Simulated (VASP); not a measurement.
# Fe4Pt (P6_3/mmc) in VASP: further runs

Fe4Pt is run at these levels: PBE; tasks: single point.

Everything below comes from runs of VASP 6.6.1. Logs are shortened: lines on timing, memory, paths and dates and some standing lists are left out, and cuts for length are marked.

**1. The cell of the first run**

It takes space group P6_3/mmc (No. 194, hexagonal). Conventional cell: a = 2.540 Å, b = 2.540 Å, c = 21.980 Å, α = 90.00°, β = 90.00°, γ = 120.00°. Within 3.4 Å of Fe (site symmetry 3m) lie 9 Fe at 2.54 to 2.64 Å and 3 Pt at 2.64 Å. Within 3.4 Å of Fe (site symmetry 3m) lie 12 Fe at 2.54 to 2.64 Å. Pt (site symmetry -6m2) has 6 Pt at 2.54 Å and 6 Fe at 2.64 Å within 3.4 Å.

**2. Single point, PBE, collinear spin, ferromagnetic start**

INCAR reads:

```
SYSTEM = Fe4Pt
  PREC = Accurate
  ENCUT = 520
  EDIFF = 1E-7
  ISMEAR = 0
  SIGMA = 0.1
  LREAL = .False.
  LASPH = .True.
  NELM = 150
  ALGO = Normal
  ISIF = 2
  LWAVE = .False.
  LCHARG = .True.
  ISPIN = 2
  MAGMOM = 4 4 4 4 4 4 4 4 0 0
  LORBIT = 11
  LMAXMIX = 4
  GGA = PE
  LELF = .True.
  LVHAR = .True.
  NBANDS = 57
```

KPOINTS reads:

```
regular mesh
0
Gamma
  6 6 1
  0 0 0
```

POSCAR reads:

```
Fe4Pt
1.0
    2.5403695400      0.0000000000      0.0000000000
   -1.2701847700      2.2000245600      0.0000000000
    0.0000000000      0.0000000000     21.9800772300
Fe Pt
8 2
Direct
    0.6666666700      0.3333333300      0.1500000000
    0.6666666700      0.3333333300      0.3500000000
    0.6666666700      0.3333333300      0.5500000000
    0.6666666700      0.3333333300      0.9500000000
    0.3333333300      0.6666666700      0.0500000000
    0.3333333300      0.6666666700      0.4500000000
    0.3333333300      0.6666666700      0.6500000000
    0.3333333300      0.6666666700      0.8500000000
    0.6666666700      0.3333333300      0.7500000000
    0.3333333300      0.6666666700      0.2500000000
```

Potentials or basis: VASP PAW PBE potentials, release 64 (Fe, Pt).

Command:

```sh
$ cat potpaw_PBE.64/Fe/POTCAR potpaw_PBE.64/Pt/POTCAR > POTCAR
$ mpirun -np 1 vasp_std > vasp.out
```

OUTCAR:

```text
SYSTEM = Fe4Pt
   PREC = Accurate
   ENCUT = 520
   EDIFF = 1E-7
   ISMEAR = 0
   LREAL = .False.
   LASPH = .True.
   NELM = 150
   ISIF = 2
   ISPIN = 2
   LORBIT = 11
   GGA = PE

 ion  position               nearest neighbor table
   1  0.667  0.333  0.150-   5 2.64  10 2.64   5 2.64  10 2.64   5 2.64  10 2.64
   2  0.667  0.333  0.350-   6 2.64  10 2.64   6 2.64  10 2.64   6 2.64  10 2.64
   3  0.667  0.333  0.550-   6 2.64   7 2.64   6 2.64   7 2.64   6 2.64   7 2.64
   4  0.667  0.333  0.950-   5 2.64   8 2.64   5 2.64   8 2.64   5 2.64   8 2.64
   5  0.333  0.667  0.050-   4 2.64   1 2.64   4 2.64   1 2.64   4 2.64   1 2.64
   6  0.333  0.667  0.450-   3 2.64   2 2.64   3 2.64   2 2.64   3 2.64   2 2.64
   7  0.333  0.667  0.650-   3 2.64   9 2.64   3 2.64   9 2.64   3 2.64   9 2.64
   8  0.333  0.667  0.850-   4 2.64   9 2.64   4 2.64   9 2.64   4 2.64   9 2.64
   9  0.667  0.333  0.750-   7 2.64   8 2.64   7 2.64   8 2.64   7 2.64   8 2.64
  10  0.333  0.667  0.250-   1 2.64   2 2.64   1 2.64   2 2.64   1 2.64   2 2.64

  LATTYP: Found a hexagonal cell.
 ALAT       =     2.5403695400
 C/A-ratio  =     8.6523149030

  Lattice vectors:

 A1 = (   2.5403695400,   0.0000000000,   0.0000000000)
 A2 = (  -1.2701847700,   2.2000245600,   0.0000000000)
 A3 = (   0.0000000000,   0.0000000000,  21.9800772300)

Analysis of symmetry for initial positions (statically):
=====================================================================
 Subroutine PRICEL returns:
 Original cell was already a primitive cell.

 Routine SETGRP: Setting up the symmetry group for a
 hexagonal supercell.

 Subroutine GETGRP returns: Found 24 space group operations
 (whereof 12 operations were pure point group operations)
 out of a pool of 24 trial point group operations.

The static configuration has the point symmetry D_3d.
 The point group associated with its full space group is D_6h.

Analysis of symmetry for dynamics (positions and initial velocities):
=====================================================================
 Subroutine PRICEL returns:
 Original cell was already a primitive cell.

 Routine SETGRP: Setting up the symmetry group for a
 hexagonal supercell.

 Subroutine GETGRP returns: Found 24 space group operations
 (whereof 12 operations were pure point group operations)
 out of a pool of 24 trial point group operations.

The dynamic configuration has the point symmetry D_3d.
 The point group associated with its full space group is D_6h.

Analysis of structural, dynamic, and magnetic symmetry:
=====================================================================
 Subroutine PRICEL returns:
 Original cell was already a primitive cell.

 Routine SETGRP: Setting up the symmetry group for a
 hexagonal supercell.

 Subroutine GETGRP returns: Found 24 space group operations
 (whereof 12 operations were pure point group operations)
 out of a pool of 24 trial point group operations.

The overall configuration has the point symmetry D_3d.
 The point group associated with its full space group is D_6h.

 Subroutine INISYM returns: Found 24 space group operations
 (whereof 12 operations are pure point group operations),
 and found     1 'primitive' translations

----------------------------------------------------------------------------------------

                                     Primitive cell

  volume of cell :     122.8439

  direct lattice vectors                    reciprocal lattice vectors
     2.540369540  0.000000000  0.000000000     0.393643517  0.227270190  0.000000000
    -1.270184770  2.200024560  0.000000000     0.000000000  0.454540380  0.000000000
     0.000000000  0.000000000 21.980077230     0.000000000  0.000000000  0.045495746

  length of vectors
     2.540369540  2.540369543 21.980077230     0.454540381  0.454540380  0.045495746

  position of ions in fractional coordinates (direct lattice)
     0.666666670  0.333333330  0.150000000
     0.666666670  0.333333330  0.350000000
     0.666666670  0.333333330  0.550000000
     0.666666670  0.333333330  0.950000000
     0.333333330  0.666666670  0.050000000
     0.333333330  0.666666670  0.450000000
     0.333333330  0.666666670  0.650000000
     0.333333330  0.666666670  0.850000000
     0.666666670  0.333333330  0.750000000
[... 61 lines left out ...]
   ICHARG =      2    charge: 1-file 2-atom 10-const
   ISPIN  =      2    spin polarized calculation?
   LNONCOLLINEAR =      F non collinear calculations
   LSORBIT =      F    spin-orbit coupling
   LASPH  =      T    aspherical Exc in radial PAW
   ENCUT  =  520.0 eV  38.22 Ry    6.18 a.u.   4.72  4.72 40.87*2*pi/ulx,y,z
   NELM   =    150;   NELMIN=  2; NELMDL= -5     # of ELM steps
   EDIFF  = 0.1E-06   stopping-criterion for ELM
   LREAL  =      F    real-space projection
   EDIFFG = 0.1E-05   stopping-criterion for IOM
   NSW    =      0    number of steps for IOM
   IBRION =     -1    ionic relax: 0-MD 1-quasi-New 2-CG
   NFREE  =      0    steps in history (QN), initial steepest desc. (CG)
   ISIF   =      2    stress and relaxation
   ISYM   =      2    0-nonsym 1-usesym 2-fastsym
   POTIM  = 0.5000    time-step for ionic-motion
   TEBEG  =    0.0;   TEEND  =   0.0 temperature during run
   PSTRESS=    0.0 pullay stress
   NELECT =      84.0000    total number of electrons
   NUPDOWN=      -1.0000    fix difference up-down
   EMIN   =  10.00;   EMAX   =-10.00  energy-range for DOS
   EFERMI =   0.00;   METHOD = LEGACY
   ISMEAR =     0;   SIGMA  =   0.10  broadening in eV -4-tet -1-fermi 0-gaus
   EFERMI_NEDOS =   21; number of points for ismear=-14 and -15
   IALGO  =     38    algorithm
   IMIX   =      4    mixing-type and parameters
     AMIX     =   0.40;   BMIX     =  1.00
     AMIX_MAG =   1.60;   BMIX_MAG =  1.00
  volume/ion in A,a.u.               =      12.28        82.90
  Fermi-wavevector in a.u.,A,eV,Ry     =   1.442282  2.725517 28.302513  2.080176
  Thomas-Fermi vector in A             =   2.560819
   LORBIT       =     11    0 simple, 1 ext, 2 COOP (PROOUT), +10 PAW based schemes
   GGA     = PE    functional components
   LHFCALC =     F    Hartree Fock is set to
   AEXX    =    0.0000 exact exchange contribution
   IVDW    =     0    specifies the selected vdW correction
   LEPSILON=     F    determine dielectric tensor
   LRPA    =     F    only Hartree local field effects (RPA)
 spin polarized calculation
 Gauss-broadening in eV      SIGMA  =   0.10
  energy-cutoff  :      520.00
  volume of cell :      122.84
 maximum number of plane-waves:      3345
 NGX is ok and might be reduce to    20
   NGX =  9   NGY =  9   NGZ = 81

 number of electron      83.9999984 magnetization      21.7072806

 Free energy of the ion-electron system (eV)
  ---------------------------------------------------
  ext. energy  EPLUGINS =         0.00000000
  ---------------------------------------------------
  free energy    TOTEN  =       -76.64727530 eV

  energy without entropy =      -76.61356866  energy(sigma->0) =      -76.63042198

 E-fermi :   7.2728     XC(G=0): -13.0835

 val. band max:        7.2455330681   @ k =   0.1667   0.0000   0.0000
 cond. band min:       7.3257853028   @ k =   0.5000   0.0000   0.0000
 fundamental gap:      0.0802522347
 Fermi energy:         7.2727548790

 spin component 1

 k-point     1 :       0.0000    0.0000    0.0000
  band No.  band energies     occupation
      1      -3.0586      1.00000
      2      -3.0496      1.00000
      3      -0.6844      1.00000
      4      -0.6454      1.00000
      5      -0.1145      1.00000
      6       0.1470      1.00000
[... 388 lines left out ...]
     53      12.5388      0.00000
     54      12.5388      0.00000
 Fermi energy:         7.2727548790

 spin component 2

 k-point     1 :       0.0000    0.0000    0.0000
  band No.  band energies     occupation
      1      -2.9667      1.00000
      2      -2.9597      1.00000
      3      -0.4159      1.00000
      4      -0.3958      1.00000
      5       0.1496      1.00000
      6       0.4513      1.00000
[... 388 lines left out ...]
     53      13.4430      0.00000
     54      13.8585      0.00000
 [bands above 54 left out]

------------------------ aborting loop because EDIFF is reached ----------------------------------------

  FORCE on cell =-STRESS in cart. coord.  units (eV):
  Direction    XX          YY          ZZ          XY          YZ          ZX
  --------------------------------------------------------------------------------------
  -------------------------------------------------------------------------------------
  Total       16.4757811     16.4757811      3.3897259      0.0000000      0.0000000     -0.0000000
  in kB      214.8834438    214.8834444     44.2101028      0.0000000      0.0000000     -0.0000000
  external PRESSURE =     157.9923304 kB  Pullay stress =       0.0000000 kB

 VOLUME and BASIS-vectors are now :
 -----------------------------------------------------------------------------
  energy-cutoff  :      520.00
  volume of cell :      122.84
      direct lattice vectors                 reciprocal lattice vectors
     2.540369540  0.000000000  0.000000000     0.393643517  0.227270190  0.000000000
    -1.270184770  2.200024560  0.000000000     0.000000000  0.454540380  0.000000000
     0.000000000  0.000000000 21.980077230     0.000000000  0.000000000  0.045495746

 POSITION                                       TOTAL-FORCE (eV/Angst)
 -----------------------------------------------------------------------------------
      1.27018      0.73334      3.29701         0.000000     -0.000000     -0.776070
      1.27018      0.73334      7.69303         0.000000     -0.000000      0.776070
      1.27018      0.73334     12.08904        -0.000000     -0.000000      0.034451
      1.27018      0.73334     20.88107        -0.000000      0.000000     -0.034451
     -0.00000      1.46668      1.09900         0.000000     -0.000000      0.034451
     -0.00000      1.46668      9.89103         0.000000      0.000000     -0.034451
     -0.00000      1.46668     14.28705        -0.000000      0.000000     -0.776070
     -0.00000      1.46668     18.68307        -0.000000      0.000000      0.776070
      1.27018      0.73334     16.48506         0.000000     -0.000000      0.000000
     -0.00000      1.46668      5.49502        -0.000000      0.000000      0.000000
 -----------------------------------------------------------------------------------
    total drift:                               -0.000001      0.000001     -0.000001

  FREE ENERGIE OF THE ION-ELECTRON SYSTEM (eV)
  ---------------------------------------------------
  free  energy   TOTEN  =       -76.6472753002 eV

  energy  without entropy=      -76.6135686648  energy(sigma->0) =      -76.63042198

 total charge

# of ion       s       p       d       tot
------------------------------------------
    1        0.459   0.490   6.226   7.175
    2        0.459   0.490   6.226   7.175
    3        0.466   0.477   6.182   7.125
    4        0.466   0.477   6.182   7.125
    5        0.466   0.477   6.182   7.125
    6        0.466   0.477   6.182   7.125
    7        0.459   0.490   6.226   7.175
    8        0.459   0.490   6.226   7.175
    9        0.796   0.871   8.191   9.858
   10        0.796   0.871   8.191   9.858
--------------------------------------------------
tot          5.295   5.608  66.015  76.918

 magnetization (x)

# of ion       s       p       d       tot
------------------------------------------
    1       -0.012  -0.024   2.697   2.661
    2       -0.012  -0.024   2.697   2.661
    3       -0.016  -0.043   2.694   2.635
    4       -0.016  -0.043   2.694   2.635
    5       -0.016  -0.043   2.694   2.635
    6       -0.016  -0.043   2.694   2.635
    7       -0.012  -0.024   2.697   2.661
    8       -0.012  -0.024   2.697   2.661
    9       -0.011  -0.042   0.259   0.206
   10       -0.011  -0.042   0.259   0.206
--------------------------------------------------
tot         -0.132  -0.352  22.081  21.597
```

Run time: 4.3 min. Hardware: 1 thread of Intel Xeon Platinum 8488C (Sapphire Rapids), shared host; peak memory 0.33 GiB.

What came out:

```
Free energy                                           : -76.6473 eV
Pressure                                              : 15.8 GPa
Largest force                                         : 0.776 eV/Å
Net moment                                            : 21.71 μB per cell
Site moments                                          : Fe +2.66, +2.63; Pt +0.21 μB
Valence electrons inside the program's atomic spheres : Fe 7.17, 7.12; Pt 9.86
```

Forces on the atoms (eV/Å):
```
Fe   0.000  0.000 -0.776
Fe   0.000  0.000  0.776
Fe   0.000  0.000  0.034
Fe   0.000  0.000 -0.034
Fe   0.000  0.000  0.034
Fe   0.000  0.000 -0.034
Fe   0.000  0.000 -0.776
Fe   0.000  0.000  0.776
Pt   0.000  0.000  0.000
Pt   0.000  0.000  0.000
```

Stress tensor (GPa, compression positive):
```
21.49  0.00  0.00
 0.00 21.49  0.00
 0.00  0.00  4.42
```

Caveat: the k points lie up to 0.48 Å⁻¹ apart; the bands computed are all filled at some k points, so no gap is given; spin-orbit coupling is left out, which moves the levels of the heavy elements.

**3. Single point, PBE, collinear spin, ferromagnetic start**

This run uses another cell than the first one, of 13.02 Å³/atom, 1.060 times its volume.

INCAR reads:

```
PREC = Accurate
ENCUT = 520
EDIFF = 1E-6
ISMEAR = 0
SIGMA = 0.1
LREAL = False
LASPH = True
NELM = 150
ALGO = Normal
ISIF = 2
LWAVE = False
LCHARG = True
ISPIN = 2
MAGMOM = 4 4 4 4 4 4 4 4 0 0
LORBIT = 11
LMAXMIX = 4
GGA = PE
LELF = True
LVHAR = True
NBANDS = 57
```

KPOINTS reads:

```
Automatic mesh
0
Gamma
  6 6 1
```

POSCAR reads:

```
Fe4Pt
1.0
    2.6334954404      0.0000000000      0.0000000000
   -1.3167477202      2.2806739521      0.0000000000
    0.0000000000      0.0000000000     21.6811020794
Fe Pt
8 2
Direct
    0.6666666667      0.3333333333      0.1468704193
    0.6666666667      0.3333333333      0.3531295807
    0.6666666667      0.3333333333      0.5490051956
    0.6666666667      0.3333333333      0.9509948044
    0.3333333333      0.6666666667      0.0490051956
    0.3333333333      0.6666666667      0.4509948044
    0.3333333333      0.6666666667      0.6468704193
    0.3333333333      0.6666666667      0.8531295807
    0.6666666667      0.3333333333      0.7500000000
    0.3333333333      0.6666666667      0.2500000000
```

Potentials or basis: VASP PAW PBE potentials, release 64 (Fe, Pt).

Command:

```sh
$ cat potpaw_PBE.64/Fe/POTCAR potpaw_PBE.64/Pt/POTCAR > POTCAR
$ mpirun -np 1 vasp_std > vasp.out
```

Run time: 3.8 min. Hardware: 1 thread of Intel Xeon Platinum 8488C (Sapphire Rapids), shared host; peak memory 0.33 GiB.

It converged, with:

```yaml
Free_energy: -77.2782 eV
Pressure: -0.3 GPa
Largest_force: 0.031 eV/Å
Net_moment: 21.72 μB per cell
Site_moments: Fe +2.70, +2.63; Pt +0.19 μB
Valence_electrons_inside_the_program's_atomic_spheres: Fe 7.05; Pt 9.56
```

Forces on the atoms (eV/Å):
```
Fe   0.000  0.000 -0.031
Fe   0.000  0.000  0.031
Fe   0.000  0.000 -0.001
Fe   0.000  0.000  0.001
Fe   0.000  0.000 -0.001
Fe   0.000  0.000  0.001
Fe   0.000  0.000 -0.031
Fe   0.000  0.000  0.031
Pt   0.000  0.000  0.000
Pt   0.000  0.000  0.000
```

Stress tensor (GPa, compression positive):
```
-0.21  0.00  0.00
 0.00 -0.21  0.00
 0.00  0.00 -0.56
```

Levels at points of the mesh, in eV from the Fermi level:
Spin up:
```
           k point  band 51  band 52  band 53  band 54  band 55  band 56  band 57
(0.00, 0.00, 0.00)    -1.16    -1.02    -1.02    -0.98    -0.98    -0.73    -0.73
(0.50, 0.00, 0.00)     0.72     0.77     0.79     1.00     1.23     1.83     2.06
```
Spin down:
```csv
k point,band 30,band 31,band 32,band 33,band 34,band 35
"(0.00, 0.00, 0.00)",-0.02,0.00,0.00,0.00,0.00,0.10
"(0.50, 0.00, 0.00)",0.22,0.24,0.47,0.57,0.76,0.82
```

Caveat: the k points lie up to 0.46 Å⁻¹ apart; the bands computed are all filled at some k points, so no gap is given; spin-orbit coupling is left out, which moves the levels of the heavy elements.

Checking the settings:

The output of the VASP runs behind these results holds a warning:

```
Your highest band is occupied at some k-points! Unless you are
performing a calculation for an insulator or semiconductor, without
unoccupied bands, you have included TOO FEW BANDS!! Please increase
the parameter NBANDS in file INCAR to ensure that the highest band
is unoccupied at all k-points. It is always recommended to include
a few unoccupied bands to accelerate the convergence of
molecular-dynamics runs (even for insulators or semiconductors),
since the presence of unoccupied bands improves wavefunction
prediction and helps to suppress 'band-crossings'.
```

With so few bands the highest one wasn't always empty. A run without an empty band can't tell whether further states should be occupied, and if they should, its results are off.

Each run in the table below was done again with the change shown and all else as before. The warning no longer appears.

| run | change | quantity | first run | second run |
| --- | --- | --- | --- | --- |
| Fe4Pt, PBE, 6×6×1 mesh, input cell of 13.02 Å³ per atom | NBANDS 57 → 80 | size of the cell's net moment (μB) | 21.72 | 21.89 |
| Fe4Pt, PBE, 6×6×1 mesh, input cell of 12.28 Å³ per atom | NBANDS 57 → 80 | size of the cell's net moment (μB) | 21.71 | 21.86 |

As far as this setting goes, the second runs' values are the better ones. The other settings and the input cells are as before, and weren't tested. What the text above works out from the first values needs another look.

All runs used VASP 6.6.1, the later ones in a build with local bug fixes that don't change this comparison. The second runs took 195 s to 230 s each on one core of an Intel Xeon, on a shared host.
